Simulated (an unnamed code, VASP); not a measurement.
# TiPt (Pt-Ti-Ti-Pt stack, (100) layers): VASP beside the unnamed code, part 3 of 3

Aim: how closely do two programs agree when they are given the same cell, functional and k mesh? The cell is taken from a series of runs on this material, whose earlier steps may have relaxed, scaled, displaced or heated it; both programs get it as it stands.

VASP 6.6.1 and the unnamed code.

So far: The structure; VASP: zone-centre phonons, PBEsol.

## Step 3: unnamed code: zone-centre phonons, PBEsol

Level of this step: the unnamed code beside VASP: Kohn-Sham DFT, plane waves, PBEsol (unnamed code).

The unnamed code runs on its PAW soft_1 files.

The same cell, functional, mesh and smearing now go to the unnamed code, which takes its cutoff from its data sets.

input.yaml reads:

```yaml
crystal:
  lattice:
    - [2.9231735769, 0.0, 0.0]
    - [0.0, 2.9231735769, 0.0]
    - [0.0, 0.0, 36.1997735946]
  atoms:
    - { symbol: Pt, position: [0.0, 0.0, 0.1671498524] }
    - { symbol: Ti, position: [0.5, 0.5, 0.2099897873] }
    - { symbol: Ti, position: [0.0, 0.0, 0.2651482672] }
    - { symbol: Pt, position: [0.5, 0.5, 0.3079882021] }
  periodic: [true, true, false]
kpoints:
  mp_grid: { grid: [6, 6, 1] }
hamiltonian:
  xc: pbesol
  pseudopotentials: { kind: paw, paw: { folder: soft_1 }, xc_functional: pbe }
scf:
  occupations: { method: methfessel_paxton, width: 0.2 }
output:
  eigenvalues: true
phonons:
  method: dfpt
  qmesh: [2, 2, 1]
  temperatures: { t_max: 1000, t_step: 50 }
  qpath:
    path: [[0.0, 0.0, 0.0], [0.0, 0.5, 0.0], [0.5, 0.5, 0.0], [0.0, 0.0, 0.0]]
    npoints: 10
```

Run with:

```bash
$ dft run input.yaml --threads 4 --pin off --max-ram 12288MiB --backend cpu --events-out ev --progress --plain --runs-dir out
```

Numbers of over 12 decimals in the logs are rounded to 6 here.

The program printed:

```text
Warning: crystal.symmetry: narrowed to the stabiliser of the run's FFT grids — unitary ops 16 → 8. A phonons.method: dfpt run fills in the rows of the dynamical matrix that it does not solve by its symmetry operations, which is exact only for operations that map its FFT grids onto themselves: filled in by any other, the frequencies could depend on the order in which like atoms are typed, or, by more than the grids' own error, on where the crystal sits among the grids' points. Excluded: 8 operations. The run can therefore solve more perturbations, solve them on more k-points, or both, and cost more. [rest of the remark cut]
Engine: dft, aarch64-unknown-linux-gnu
Pseudopotentials: kind: paw
Pseudopotential: Pt, paw, valence charge 18, recommended cutoff 420 eV (normal), soft_1/Pt.paw
Pseudopotential: Ti, paw, valence charge 12, recommended cutoff 420 eV (normal), soft_1/Ti.paw
Functional definition: PBEsol
  exchange = pbesol_x
  correlation = pbesol_c
Crystal: 4 atoms, lattice volume = 309.325 Å³
Basis set: ecut = 420 eV, 5949 PW (Γ), exchange–correlation on 40×40×486 points (8 copies of the dense FFT grid, shifted against one another)
Bands: 36, of which v1, the nominal top of the filled ones, is band 30 counted from 1 (29 counted from 0)
Symmetry: 16 space group operations
k-points: 10 of 36 (irreducible under 8 space group operations)
Non-local potential: Pt, projectors of the file, l = 0: 3, l = 1: 2, l = 2: 2, l = 3: 1
Non-local potential: Ti, projectors of the file, l = 0: 3, l = 1: 2, l = 2: 3, l = 3: 1
PAW form: soft (Blöchl's): semilocal exchange-correlation on the pseudo side does not see the compensation charge
PAW frozen core: Pt, regenerated for the run's functional, and the local potential with it (the file was generated under x = pbe(κ = 0.804, μ = 0.219515), c = pbe(β = 0.066725))
PAW frozen core: Ti, regenerated for the run's functional, and the local potential with it (the file was generated under x = pbe(κ = 0.804, μ = 0.219515), c = pbe(β = 0.066725))
PAW one-centre angular grid: Pt, 590 points (default); XC on 64 Gauss nodes
PAW one-centre angular grid: Ti, 590 points (default); XC on 64 Gauss nodes
Initial density: superposition of atomic densities (neutral atoms: chi_scale 0, normalization atom)
Initial wavefunctions: pseudopotential atomic-orbital guess
Functional: x = pbesol(κ = 0.804, μ = 0.123457), c = pbesol(β = 0.046)
SCF iter   1: F=—  HF=-29726.229780 eV  |F-HF|=—  |Δ(HF+E_count)|=         —  Δρ=8.39e-2  dr2=1.11e2  ethr=3.10e-3  ⟨swp⟩=18.6  Hψ=5790  notcnv=0
automatic band count: the SCF goes on with 42 bands, as 36 were too few: they end inside the smearing window of the response
preconditioner: auto → LDOS  [metal: Δε(μ)=0.070 eV  Ē_g=5.824 eV  σ=0.200 eV  W_gap=0.29  n_scr=22 (ndim 8)  ℏωp=11.2 eV  f_vac=0.748  D(μ)=6.34/eV (n_scr^D=22)  β→1.0]
SCF iter   2: F=—  HF=-29722.893844 eV  |F-HF|=—  |Δ(HF+E_count)|=    3.34e0  S|Δr|=    0.00e0  Δρ=5.61e-2  dr2=1.42e1  ethr=3.10e-3  ⟨swp⟩=4.9  Hψ=1323  notcnv=0  defer=31
SCF iter   3: F=—  HF=-29719.458784 eV  |F-HF|=—  |Δ(HF+E_count)|=    3.44e0  S|Δr|=    0.00e0  Δρ=1.38e-2  dr2=4.08e-1  ethr=3.10e-3  ⟨swp⟩=3.5  Hψ=1100  notcnv=0  defer=29
SCF iter   4: F=—  HF=-29719.458919 eV  |F-HF|=—  |Δ(HF+E_count)|=   1.35e-4  S|Δr|=    0.00e0  Δρ=6.05e-3  dr2=1.65e-1  ethr=6.80e-4  ⟨swp⟩=3.2  Hψ=970  notcnv=0  defer=28
SCF iter   5: F=—  HF=-29719.441789 eV  |F-HF|=—  |Δ(HF+E_count)|=   1.71e-2  S|Δr|=    0.00e0  Δρ=1.72e-3  dr2=2.00e-2  ethr=2.75e-4  ⟨swp⟩=3.0  Hψ=667  notcnv=0  defer=28
SCF iter   6: F=—  HF=-29719.442960 eV  |F-HF|=—  |Δ(HF+E_count)|=   1.17e-3  S|Δr|=    0.00e0  Δρ=5.70e-4  dr2=1.45e-3  ethr=3.34e-5  ⟨swp⟩=3.2  Hψ=682  notcnv=0  defer=28
SCF iter   7: F=—  HF=-29719.442685 eV  |F-HF|=—  |Δ(HF+E_count)|=   2.76e-4  S|Δr|=    0.00e0  Δρ=1.47e-4  dr2=1.74e-4  ethr=2.42e-6  ⟨swp⟩=3.7  Hψ=754  notcnv=0  defer=28
SCF iter   8: F=—  HF=-29719.442695 eV  |F-HF|=—  |Δ(HF+E_count)|=   9.88e-6  S|Δr|=    0.00e0  Δρ=4.24e-5  dr2=9.95e-6  ethr=2.89e-7  ⟨swp⟩=2.7  Hψ=665  notcnv=0  defer=28
SCF iter   9: F=—  HF=-29719.442698 eV  |F-HF|=—  |Δ(HF+E_count)|=   3.10e-6  S|Δr|=    0.00e0  Δρ=1.05e-5  dr2=2.27e-7  ethr=1.66e-8  ⟨swp⟩=3.5  Hψ=800  notcnv=0  defer=28
SCF iter  10: F=—  HF=-29719.442748 eV  |F-HF|=—  |Δ(HF+E_count)|=   5.06e-5  S|Δr|=    0.00e0  Δρ=3.18e-6  dr2=5.96e-8  ethr=3.79e-10  ⟨swp⟩=3.7  Hψ=932  notcnv=0  defer=28
SCF iter  11: F=—  HF=-29719.442748 eV  |F-HF|=—  |Δ(HF+E_count)|=   1.37e-7  S|Δr|=    0.00e0  Δρ=1.24e-6  dr2=7.90e-9  ethr=9.93e-11  ⟨swp⟩=3.3  Hψ=672  notcnv=0  defer=28
SCF iter  12: F=—  HF=-29719.442748 eV  |F-HF|=—  |Δ(HF+E_count)|=   1.24e-8  S|Δr|=    0.00e0  Δρ=3.02e-7  dr2=1.04e-9  ethr=1.32e-11  ⟨swp⟩=3.6  Hψ=784  notcnv=0  defer=28
SCF iter  13: F=—  HF=-29719.442748 eV  |F-HF|=—  |Δ(HF+E_count)|=   1.49e-9  S|Δr|=    0.00e0  Δρ=1.93e-7  dr2=9.85e-11  ethr=1.73e-12  ⟨swp⟩=3.7  Hψ=869  notcnv=0  defer=28
SCF iter  14: F=-29719.442748 eV  HF=-29719.442748 eV  |F-HF|=6.18e-11  |Δ(HF+E_count)|=  6.00e-10  S|Δr|=    0.00e0  Δρ=2.98e-8  dr2=2.55e-12  ethr=1.00e-12  ⟨swp⟩=24.5  Hψ=3550  notcnv=0
SCF 1 converged in 14 iterations: F = -29719.442748 eV  dr2 = 2.55e-12
  greatest PAW one-centre occupation: 1.000 electrons in one spin orbital (limit 2), on the Pt atom at site 3 (counted from 0), in its partial waves of l = 0
phonons: the bands overlap, so this run is a metal and interpolates without the dipole-dipole term. If the crystal is really an insulator or semiconductor, its LO-TO splitting is missing
NSCF: frozen V_eff on 10 k-points
WARN: eigensolver did not converge (k=0): 1 band(s) unlocked after 2 eigensolves, warm-restarted (20 sweeps on the last) at ethr=2.94e-12 eV (storage-precision floor; scheduled 1.00e-12 eV) (lowest unlocked band 41, counted from 0; max residual 2.18e-4 eV among the unlocked bands, 2.18e-4 eV over every band; other slots of this pass that fall short are told together in one closing line; warning suppressed until the next SCF loop or pass starts)
WARN: eigensolver did not converge in 5 slots of this pass, the one above among them; of largest residual over every band (k=0): 1 band(s) unlocked (lowest unlocked band 41, counted from 0; max residual 2.18e-4 eV among the unlocked bands, 2.18e-4 eV over every band); of lowest unlocked band (k=0): band 41
NSCF: frozen V_eff on 16 k-points
DFPT response loops at q = (0, 0, 0) (fractional): preconditioner auto → none (partly filled bands, converged f_vac=0.750); β = 0.50; Broyden in place of MSR1
NSCF: frozen V_eff on 32 k-points
DFPT response loops at q = (0, -0.5, 0) (fractional): mixed as the last ones told, above
NSCF: frozen V_eff on 32 k-points
DFPT response loops at q = (-0.5, -0.5, 0) (fractional): mixed as the last ones told, above
SCF converged after 14 iterations
Stability not checked: this state was not tested for a lower state beside it, because cold or Methfessel-Paxton smearing, or corrected tetrahedra, fill the levels in a way that the test cannot read (fill_not_monotonic; see scf.lower_state_search)
Free energy (F): -29719.442748 eV
Harris-Foulkes:  -29719.442748 eV  (|F-HF|=6.18e-11)
Internal energy: -29719.448053 eV  (E = F + TS)
E sigma→0 (E₀):  -29719.444075 eV
Entropy (-TS):   0.005304 eV (1.326 meV/atom)
Fermi energy:    -5.002811 eV
--- Per-component energies (eV) ---
  E_band       = -2031.412531
  E_kinetic    = 1760.067066
  E_local      = -257401.658566  (includes V_loc(G=0)·N_el)
  E_nonlocal   = 538.446405
  E_hartree    = 127447.653550
  E_xc         = -692.757384
  E_vxc        = -831.931222  (∫ρ·V_xc dr)
  E_paw        = -20728.096519  (= ΣΔE_a)
  E_vpaw       = -991.645297  (= ΣTr[D̂ρ^β])
  E_aug_tail   = 0.002072  (compensation charges beyond the density's cutoff)
  E_ewald      = 119356.042492
  E_core_change = 0.852832  (= ΣΔE_core)
  E_smearing   = 0.005304  (= −TS)
  E_closure    = -0.000000  (closes the sum)
  Σ components = -29719.442748   (vs F -29719.442748, Δ=0.00e0)
--- Band table (eV; the first three rows and the last of 10) ---
  k-point 0: bands = [... 26 lower, -6.5816, -6.5609, -6.3093, -5.8178, -5.6590, -4.4719, -3.5545, -3.5545, ... 8 higher]
  k-point 1: bands = [... 26 lower, -7.0280, -6.9796, -5.7596, -5.6812, -5.2029, -4.1413, -3.7905, -3.7117, ... 8 higher]
  k-point 2: bands = [... 26 lower, -7.4652, -7.3940, -5.5247, -5.3996, -4.6370, -4.1030, -3.8062, -3.5695, ... 8 higher]
  k-point 9: bands = [... 26 lower, -5.2168, -5.2168, -5.1741, -5.1741, -3.6989, -3.6989, -2.1543, -2.1543, ... 8 higher]
  ° read free of the cell's end (the report's vacuum.weakly_bound_levels)
--- Phonons (Γ-DFPT): 8 representative perturbations + reference (Σ response iterations 54) ---
  ASR residual: 2.633e-5 → 0.000e0 eV/Å²; symmetrization residual: 1.756e-5 eV/Å²
  The last average, over the group as it would stand without the narrowing to the FFT grids, took up to 8.898e-6 eV/Å² of the zone centre's force constants
  ASR residual per site (eV/Å²): 2.35e-6 2.30e-5 2.63e-5 5.91e-6
  Γ frequencies (cm⁻¹): 0.00 0.00 0.00 60.59 60.59 75.66 169.79 169.79 202.30 253.58 253.58 299.34
--- Phonons (arbitrary-q DFPT): 3 irreducible q on the 2×2×1 mesh ---
  q = [0.0000, 0.0000, 0.0000] (star 1, of the zone-centre solve; hermiticity 3.40e-6, symmetrization 1.56e-12, taken by the last average 8.61e-7): -0.00 0.00 0.00 60.59 60.59 75.66 169.79 169.79 202.30 253.58 253.58 299.34
  q = [0.0000, -0.5000, 0.0000] (star 2, 12 solved perturbations on 16 of 36 k-point pairs; hermiticity 9.76e-7, symmetrization 1.83e-8, taken by the last average 4.70e-7): 53.11 53.11 59.66 59.66 96.32 96.32 204.08 204.08 218.38 218.38 343.80 343.80
  q = [-0.5000, -0.5000, 0.0000] (star 1, 8 solved perturbations in 104 linear systems a pass and spin channel, the states on 16 of 36 k-point pairs; hermiticity 1.38e-6, symmetrization 9.91e-9, taken by the last average 4.79e-7): 102.04 102.04 110.55 110.55 115.70 115.70 203.82 203.82 301.20 301.20 351.03 351.03
  sum rule: each row above includes the acoustic sum rule's correction from the zone centre's row sums; it moved no ω² by more than (0.39 cm⁻¹)²
  mesh force constants: q→R imaginary residual 1.32e-17; ASR residual 2.633e-5 → 0.000e0 eV/Å²; symmetrization residual 5.329e-15 eV/Å²
  interpolated dispersion: 31 rows × 12 modes
  density of states and harmonic sums: on the 22×22×1 q-mesh, interpolated from the force constants of a 2×2×1 supercell (no non-analytic term)
  largest difference from the sums on the solved wave vectors: F 1.62e-1 eV, S 2.22e-4 and C_V 5.98e-5 eV/K
  zero-point energy: 0.123656 eV/cell   skipped modes (ω ≤ 0): 8, of them read as no rigid motion or as one in doubt: 5 (4.959e-2 modes/cell left out, lowest -9.92 cm⁻¹)   left out of the sums: 4.65e-3 of the cell's modes: C_V's classical limit lies that fraction below 3 k_B per atom; for a crystal, a wire or a layer, F and S can be off by more, and a phonons.interpolated_qmesh denser along its periods is the remedy for the sampling
```

The job ended after 4.4 min (4 threads of Arm Neoverse V1, shared host; peak memory 1.2 GiB).

## Step 4: Comparison

Known differences besides the potentials themselves: the unnamed code cuts the interaction across the vacuum, VASP repeats the sheet with a dipole correction (LDIPOL); VASP's run holds the zone centre alone; the data sets hold 60 valence electrons in the unnamed code (on its PAW soft_1 files) and 44 in VASP; the cutoff is 420 eV in the unnamed code and 500 eV in VASP; the unnamed code makes its cores anew for this functional, VASP keeps those of its PBE data sets. Total energies have different zeros and are not compared.

The two programs side by side:

| quantity | unnamed code | VASP | difference |
| --- | --- | --- | --- |
| frequency 1 of the sorted lists (cm⁻¹) | 0.0 | -178.0 | +178.0 |

That frequency is where the two lists differ most. Here are all the zone-centre modes by rising frequency (cm⁻¹; imaginary ones negative). Three are rigid translations and should lie at zero:

| program | modes |
| --- | --- |
| unnamed code | 0.0, 0.0, 0.0, 60.6, 60.6, 75.7, 169.8, 169.8, 202.3, 253.6, 253.6, 299.3 |
| VASP | -178.0, -0.2, -0.2, 60.6, 60.6, 75.5, 171.0, 171.0, 253.6, 253.6, 299.3, 468.0 |

Not compared: the zone-centre modes one by one (VASP has an acoustic mode far from zero). Where the cell holds vacuum, a pressure given here is an average over it and none of the material.

## Step 5: Other set-ups

Further runs change the set-up of one program: the unnamed code's method, potentials or start, or VASP's data sets, cutoff or form of LDA. The table gives that difference for each run.

| run | frequency 1 of the sorted lists (cm⁻¹) |
| --- | --- |
| as above | 178 |
| VASP with the data sets Pt_sv_GW and Ti_sv | 483 |

## Step 6: What came out

```yaml
difference_in_frequency_1_of_the_sorted_lists_zone_centre_phonons_pbesol: 178 cm⁻¹
```

**Reading.** The difference in frequency 1 of the sorted lists is 178 cm⁻¹ (zone-centre phonons, PBEsol). The data sets hold unlike numbers of valence electrons (60 in the unnamed code and 44 in VASP), so part of the differences may come from the potentials. Zone-centre phonons, PBEsol, VASP with the data sets Pt_sv_GW and Ti_sv: the difference in frequency 1 of the sorted lists goes from 178 to 483 cm⁻¹. Such differences can come from data sets, numerical settings and the points named under the comparisons, not from the functional's error against experiment.

## A fault in the set-up: the dipole correction in a response run

The input and log of the main run discussed here aren't shown above.

The input of VASP's phonon run of TiPt at PBEsol with Pt_sv_GW + Ti_sv combines linear response (IBRION = 8) with the dipole correction (LDIPOL). VASP doesn't warn of that, but in this version the combination can spoil the modes that move atoms along the normal. The modes show it: a free slab can be moved in any direction at no cost, so three of them must be zero, yet only two lie within 10 cm⁻¹ of zero.

The rerun leaves the dipole correction out. Changes to INCAR:

```diff
-LDIPOL = .TRUE.
-IDIPOL = 3
-DIPOL = 0.5 0.5 0.238
-LVHAR = .TRUE.
-KPAR = 2
+KPAR = 4
```

KPAR shares the k points among the ranks. The runs side by side:

| run | LDIPOL |
| --- | --- |
| first run | on |
| rerun | off |
| finite displacements | on |

The modes in cm⁻¹, with imaginary ones negative and each column sorted, so that a row need not be the same vibration throughout:

| no. | first run | rerun | finite displacements | unnamed code, unchanged |
| --- | --- | --- | --- | --- |
| 1 | -483.5 | -0.1 | -0.1 | 0.0 |
| 2 | -0.2 | -0.1 | -0.1 | 0.0 |
| 3 | -0.2 | 0.0 | 0.0 | 0.0 |
| 4 | 60.9 | 60.8 | 60.8 | 60.6 |
| 5 | 60.9 | 60.8 | 60.8 | 60.6 |
| 6 | 75.9 | 75.4 | 75.4 | 75.7 |
| 7 | 171.0 | 170.7 | 170.7 | 169.8 |
| 8 | 171.0 | 170.7 | 170.7 | 169.8 |
| 9 | 253.7 | 204.7 | 202.8 | 202.3 |
| 10 | 253.7 | 253.3 | 253.9 | 253.6 |
| 11 | 299.5 | 253.3 | 253.9 | 253.6 |
| 12 | 333.4 | 299.3 | 299.2 | 299.3 |

Finite displacements (IBRION = 6) are an independent check, and do work with the dipole correction. Row by row, the rerun and that check differ by at most 2.0 cm⁻¹. Differences are taken before rounding. The first run was on 2 MPI ranks of Intel Xeon Platinum 8488C (Sapphire Rapids), shared host. The new runs used another build of VASP 6.6.1, on 4 MPI ranks of AMD EPYC (Zen 4) in a virtual machine, shared host.

Other runs of this study shared this setting, and were rerun too (modes are numbered from the lowest):

| run | quantity | first | rerun |
| --- | --- | --- | --- |
| PBEsol phonon run, Pt + Ti_sv | mode 1 (cm⁻¹) | -178.0 | -0.2 |
|  | mode 12 (cm⁻¹) | 468.0 | 299.2 |

Row by row, the first run and the rerun differ most at no. 1 (-483.5 against -0.1 cm⁻¹), no. 9 (253.7 against 204.7 cm⁻¹) and no. 11 (299.5 against 253.3 cm⁻¹). Row by row, the rerun and the unnamed code differ by at most 2.5 cm⁻¹. These values supersede the first ones. Other numbers and conclusions above still rest on the first settings, and may be off too.

[Lines on the potential files, build, host, timing and source positions are cut from VASP's logs without a mark.]

[Logs are printed without paths, hosts, clocks, repeated set-up lines and the standing remarks that a program may print on its own settings, such as how far it seeks lower states.]

[Hosts, paths, dates, database ids (printed as entryN), source tags and the programs' standing remarks are cut or masked in the printed files.]

[VASP runs that did not converge can be left out without a line of their own.]
